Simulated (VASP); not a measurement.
# Pr (Cmcm) in VASP: electric field gradients with LDA

Aim: the electric field gradients of Pr with LDA.

All numbers are computed with VASP 6.6.1; they aren't measurements. Logs are shortened: lines on timing, memory, paths and dates and some standing lists are left out, and cuts for length are marked.

## (1) The cell of the first run

Symmetry: Cmcm, No. 63, orthorhombic system. Conventional cell: a = 3.746 Å, b = 6.636 Å, c = 5.946 Å, α = 90.00°, β = 90.00°, γ = 90.00°. Pr (site symmetry m2m) has 12 Pr at 3.60 to 3.81 Å within 4.7 Å.

## (2) Electric field gradients, LDA, collinear spin, ferromagnetic start

INCAR reads:

```
  PREC = Accurate
  ENCUT = 520
  EDIFF = 1E-8
  ISMEAR = -1
  SIGMA = 0.08
  LREAL = False
  LASPH = True
  NELM = 150
  ALGO = Normal
  ISIF = 2
  LWAVE = False
  LCHARG = False
  ISPIN = 2
  MAGMOM = 2 2
  LORBIT = 11
  LMAXMIX = 6
  GGA = CA
  LEFG = True
  NBANDS = 24
```

KPOINTS reads:

```
regular mesh
0
Gamma
  11 11 6
```

POSCAR reads:

```
Pr
1.0
    1.8728912700     -3.3182408000      0.0000000000
    1.8728912700      3.3182408000      0.0000000000
    0.0000000000      0.0000000000      5.9457215400
Pr
2
Direct
    0.8464667300      0.1535332700      0.2500000000
    0.1535332700      0.8464667300      0.7500000000
```

Potentials or basis: VASP PAW PBE potentials, release 64 (Pr).

Started as:

```sh
$ cat potpaw_PBE.64/Pr/POTCAR > POTCAR
$ mpirun -np 1 vasp_std > vasp.out
```

OUTCAR:

```text
PREC = Accurate
   ENCUT = 520
   EDIFF = 1E-8
   ISMEAR = -1
   LREAL = False
   LASPH = True
   NELM = 150
   ISIF = 2
   ISPIN = 2
   LORBIT = 11
   GGA = CA

 ion  position               nearest neighbor table
   1  0.846  0.154  0.250-
   2  0.154  0.846  0.750-

  LATTYP: Found a base centered orthorhombic cell.
 ALAT       =     3.7457825400
 B/A-ratio  =     1.7717210033
 C/A-ratio  =     1.5873109228

  Lattice vectors:

 A1 = (   1.8728912700,  -3.3182408000,   0.0000000000)
 A2 = (   1.8728912700,   3.3182408000,   0.0000000000)
 A3 = (   0.0000000000,   0.0000000000,   5.9457215400)

Analysis of symmetry for initial positions (statically):
=====================================================================
 Subroutine PRICEL returns:
 Original cell was already a primitive cell.

 Routine SETGRP: Setting up the symmetry group for a
 base centered orthorhombic supercell.

 Subroutine GETGRP returns: Found  8 space group operations
 (whereof  4 operations were pure point group operations)
 out of a pool of  8 trial point group operations.

The static configuration has the point symmetry C_2h.
 The point group associated with its full space group is D_2h.

Analysis of symmetry for dynamics (positions and initial velocities):
=====================================================================
 Subroutine PRICEL returns:
 Original cell was already a primitive cell.

 Routine SETGRP: Setting up the symmetry group for a
 base centered orthorhombic supercell.

 Subroutine GETGRP returns: Found  8 space group operations
 (whereof  4 operations were pure point group operations)
 out of a pool of  8 trial point group operations.

The dynamic configuration has the point symmetry C_2h.
 The point group associated with its full space group is D_2h.

Analysis of structural, dynamic, and magnetic symmetry:
=====================================================================
 Subroutine PRICEL returns:
 Original cell was already a primitive cell.

 Routine SETGRP: Setting up the symmetry group for a
 base centered orthorhombic supercell.

 Subroutine GETGRP returns: Found  8 space group operations
 (whereof  4 operations were pure point group operations)
 out of a pool of  8 trial point group operations.

The overall configuration has the point symmetry C_2h.
 The point group associated with its full space group is D_2h.

 Subroutine INISYM returns: Found  8 space group operations
 (whereof  4 operations are pure point group operations),
 and found     1 'primitive' translations

----------------------------------------------------------------------------------------

                                     Primitive cell

  volume of cell :      73.9018

  direct lattice vectors                    reciprocal lattice vectors
     1.872891270 -3.318240800  0.000000000     0.266966913 -0.150682253  0.000000000
     1.872891270  3.318240800  0.000000000     0.266966913  0.150682253  0.000000000
     0.000000000  0.000000000  5.945721540     0.000000000  0.000000000  0.168188166

  length of vectors
     3.810307562  3.810307562  5.945721540     0.306555825  0.306555825  0.168188166

  position of ions in fractional coordinates (direct lattice)
     0.846466730  0.153533270  0.250000000
     0.153533270  0.846466730  0.750000000

  ion indices of the primitive-cell ions
   primitive index   ion index
                 1           1
                 2           2

----------------------------------------------------------------------------------------

 KPOINTS: regular mesh

Automatic generation of k-mesh.
 Grid dimensions read from file:
[... 59 lines left out ...]
   ISPIN  =      2    spin polarized calculation?
   LNONCOLLINEAR =      F non collinear calculations
   LSORBIT =      F    spin-orbit coupling
   LASPH  =      T    aspherical Exc in radial PAW
   ENCUT  =  520.0 eV  38.22 Ry    6.18 a.u.   7.08  7.08 11.06*2*pi/ulx,y,z
   NELM   =    150;   NELMIN=  2; NELMDL= -5     # of ELM steps
   EDIFF  = 0.1E-07   stopping-criterion for ELM
   LREAL  =      F    real-space projection
   EDIFFG = 0.1E-06   stopping-criterion for IOM
   NSW    =      0    number of steps for IOM
   IBRION =     -1    ionic relax: 0-MD 1-quasi-New 2-CG
   NFREE  =      0    steps in history (QN), initial steepest desc. (CG)
   ISIF   =      2    stress and relaxation
   ISYM   =      2    0-nonsym 1-usesym 2-fastsym
   POTIM  = 0.5000    time-step for ionic-motion
   TEBEG  =    0.0;   TEEND  =   0.0 temperature during run
   PSTRESS=    0.0 pullay stress
   NELECT =      26.0000    total number of electrons
   NUPDOWN=      -1.0000    fix difference up-down
   EMIN   =  10.00;   EMAX   =-10.00  energy-range for DOS
   EFERMI =   0.00;   METHOD = LEGACY
   ISMEAR =    -1;   SIGMA  =   0.08  broadening in eV -4-tet -1-fermi 0-gaus
   EFERMI_NEDOS =   21; number of points for ismear=-14 and -15
   IALGO  =     38    algorithm
   IMIX   =      4    mixing-type and parameters
     AMIX     =   0.40;   BMIX     =  1.00
     AMIX_MAG =   1.60;   BMIX_MAG =  1.00
  volume/ion in A,a.u.               =      36.95       249.36
  Fermi-wavevector in a.u.,A,eV,Ry     =   1.155707  2.183969 18.172728  1.335658
  Thomas-Fermi vector in A             =   2.292333
   LORBIT       =     11    0 simple, 1 ext, 2 COOP (PROOUT), +10 PAW based schemes
   GGA     = CA    functional components
   LHFCALC =     F    Hartree Fock is set to
   AEXX    =    0.0000 exact exchange contribution
   IVDW    =     0    specifies the selected vdW correction
   LEPSILON=     F    determine dielectric tensor
   LRPA    =     F    only Hartree local field effects (RPA)
 spin polarized calculation
  energy-cutoff  :      520.00
  volume of cell :       73.90
 maximum number of plane-waves:      2015
   NGX = 15   NGY = 15   NGZ = 23

 number of electron      26.0000000 magnetization       5.5205095

 Free energy of the ion-electron system (eV)
  ---------------------------------------------------
  ext. energy  EPLUGINS =         0.00000000
  ---------------------------------------------------
  free energy    TOTEN  =       -11.88131474 eV

  energy without entropy =      -11.40614362  energy(sigma->0) =      -11.64372918

 E-fermi :   5.2523     XC(G=0):  -9.8840

 val. band max:        5.2522737474   @ k =   0.0000   0.0000   0.3333
 cond. band min:       5.2525168495   @ k =   0.3636   0.0909   0.1667
 fundamental gap:      0.0002431021
 Fermi energy:         5.2523118891

 spin component 1

 k-point     1 :       0.0000    0.0000    0.0000
  band No.  band energies     occupation
      1     -30.6829      1.00000
      2     -30.5319      1.00000
      3     -13.3347      1.00000
      4     -12.4555      1.00000
      5     -12.3693      1.00000
      6     -12.2537      1.00000
[... 637 lines left out ...]
     23       5.4501      0.07779
     24       5.5331      0.02904

 [... further k-points ...]

 spin component 2

 k-point     1 :       0.0000    0.0000    0.0000
  band No.  band energies     occupation
      1     -29.6552      1.00000
      2     -29.4953      1.00000
      3     -12.5173      1.00000
      4     -11.5950      1.00000
      5     -11.5095      1.00000
      6     -11.3895      1.00000
[... 637 lines left out ...]
     23       6.8808      0.00000
     24       6.9959      0.00000

 [... further k-points ...]
[... 5 lines left out ...]
  --------------------------------------------------------------------------------------
  -------------------------------------------------------------------------------------
  Total       -3.1106899     -3.1715796     -2.9004005      0.0000000     -0.0000000      0.0000000
  in kB      -67.4391795    -68.7592565    -62.8801451      0.0000000     -0.0000000      0.0000000
  external PRESSURE =     -66.3595270 kB  Pullay stress =       0.0000000 kB

 VOLUME and BASIS-vectors are now :
 -----------------------------------------------------------------------------
  energy-cutoff  :      520.00
  volume of cell :       73.90
      direct lattice vectors                 reciprocal lattice vectors
     1.872891270 -3.318240800  0.000000000     0.266966913 -0.150682253  0.000000000
     1.872891270  3.318240800  0.000000000     0.266966913  0.150682253  0.000000000
     0.000000000  0.000000000  5.945721540     0.000000000  0.000000000  0.168188166

 POSITION                                       TOTAL-FORCE (eV/Angst)
 -----------------------------------------------------------------------------------
      1.87289     -2.29932      1.48643         0.000000      0.020086     -0.000000
      1.87289      2.29932      4.45929         0.000000     -0.020086      0.000000
 -----------------------------------------------------------------------------------
    total drift:                                0.000000      0.000000     -0.000000

  FREE ENERGIE OF THE ION-ELECTRON SYSTEM (eV)
  ---------------------------------------------------
  free  energy   TOTEN  =       -11.8813147442 eV

  energy  without entropy=      -11.4061436228  energy(sigma->0) =      -11.64372918

 Electric field gradients (V/A^2)
---------------------------------------------------------------------
 ion       V_xx      V_yy      V_zz      V_xy      V_xz      V_yz
---------------------------------------------------------------------
   1     -12.197    -9.310    21.507     0.000     0.000     0.000
   2     -12.197    -9.310    21.507     0.000     0.000     0.000
---------------------------------------------------------------------

 Electric field gradients after diagonalization (V/A^2)
 (convention: |V_zz| > |V_xx| > |V_yy|)
----------------------------------------------------------------------
 ion       V_xx      V_yy      V_zz     asymmetry (V_yy - V_xx)/ V_zz
----------------------------------------------------------------------
   1     -12.197    -9.310    21.507       0.134
   2     -12.197    -9.310    21.507       0.134
----------------------------------------------------------------------

           NMR quadrupolar parameters

 Cq : quadrupolar parameter    Cq=e*Q*V_zz/h
 eta: asymmetry parameters     (V_yy - V_xx)/ V_zz
 Q  : nuclear electric quadrupole moment in mb (millibarn)
----------------------------------------------------------------------
 ion       Cq(MHz)       eta       Q (mb)
----------------------------------------------------------------------
   1       0.052       0.134       1.000
   2       0.052       0.134       1.000
----------------------------------------------------------------------

 total charge

# of ion       s       p       d       f       tot
--------------------------------------------------
    1        1.987   5.241   0.546   2.174   9.948
    2        1.987   5.241   0.546   2.174   9.948
--------------------------------------------------
tot          3.975  10.483   1.092   4.347  19.897

 magnetization (x)

# of ion       s       p       d       f       tot
--------------------------------------------------
    1       -0.002  -0.010   0.137   2.121   2.246
    2       -0.002  -0.010   0.137   2.121   2.246
--------------------------------------------------
tot         -0.004  -0.019   0.273   4.242   4.492
```

It took 33 min on 1 thread of Intel Xeon Platinum 8488C (Sapphire Rapids), shared host; peak memory 0.49 GiB.

What came out:

| Quantity | Value |
| --- | --- |
| Free energy | -11.8813 eV |
| Pressure | -6.6 GPa |
| Largest force | 0.020 eV/Å |
| Net moment | 5.52 μB per cell |
| Site moments | Pr +2.25 μB |
| Valence electrons inside the program's atomic spheres | Pr 9.95 |

Forces in eV/Å, atoms in the order of the input:
```
Pr   0.000  0.020  0.000
Pr   0.000 -0.020  0.000
```

Stress tensor (GPa, compression positive):
```
-6.74  0.00  0.00
 0.00 -6.88  0.00
 0.00  0.00 -6.29
```

Levels at points of the mesh, in eV from the Fermi level:
Spin up:
```
           k point  band 12  band 13  band 14  band 15  band 16  band 17  band 18  band 19
(0.00, 0.00, 0.00)    -0.14    -0.06     0.00     0.03     0.03     0.04     0.06     0.07
(0.00, 0.00, 0.50)    -0.30    -0.05    -0.05    -0.02    -0.02    -0.01    -0.01     0.23
```
Spin down:
```tsv
k point	band 7	band 8	band 9	band 10	band 11	band 12	band 13	band 14
(0.00, 0.00, 0.00)	-16.62	-16.55	-3.21	-1.35	1.04	1.20	1.24	1.34
(0.00, 0.00, 0.50)	-16.70	-16.70	-1.78	-1.78	0.81	0.81	1.23	1.23
```

Electric field gradients, principal values (V/Å²):
```
atom   least   middle  greatest (by size)
1 Pr  -9.310  -12.197              21.507
2 Pr  -9.310  -12.197              21.507
```

Caveat: the magnetic or orbital state may not be the lowest; without QUAD_EFG the Cq values of the log hold for a quadrupole moment of 1 mb, not for the nuclei; the PAW data sets were made with another functional, which shifts forces and pressure a little; spin-orbit coupling is left out, which moves the levels of the heavy elements.

Refining the calculation:

The output of the VASP run above holds a warning:

```
Your highest band is occupied at some k-points! Unless you are
performing a calculation for an insulator or semiconductor, without
unoccupied bands, you have included TOO FEW BANDS!! Please increase
the parameter NBANDS in file INCAR to ensure that the highest band
is unoccupied at all k-points. It is always recommended to include
a few unoccupied bands to accelerate the convergence of
molecular-dynamics runs (even for insulators or semiconductors),
since the presence of unoccupied bands improves wavefunction
prediction and helps to suppress 'band-crossings'.
```

With 24 bands the highest one wasn't always empty. A run without an empty band can't tell whether further states should be occupied, and if they should, its results are off.

The run was repeated with this line in the INCAR, all else as before:

```
NBANDS = 34
```

The warning no longer appears.

|  | first run | second run |
| --- | --- | --- |
| energy per atom, σ → 0 (eV) | -5.8219 | -5.8213 |
| pressure (GPa) | -6.64 | -6.55 |
| size of the cell's net moment (μB) | 5.52 | 5.52 |
| largest force on an atom (eV/Å) | 0.020 | 0.020 |

Here the values hardly move, which could only be known by checking.

Both runs used VASP 6.6.1, the later one in a build with local bug fixes. The second took 8.3 min on one core of an Intel Xeon 6975P-C, on a shared host.
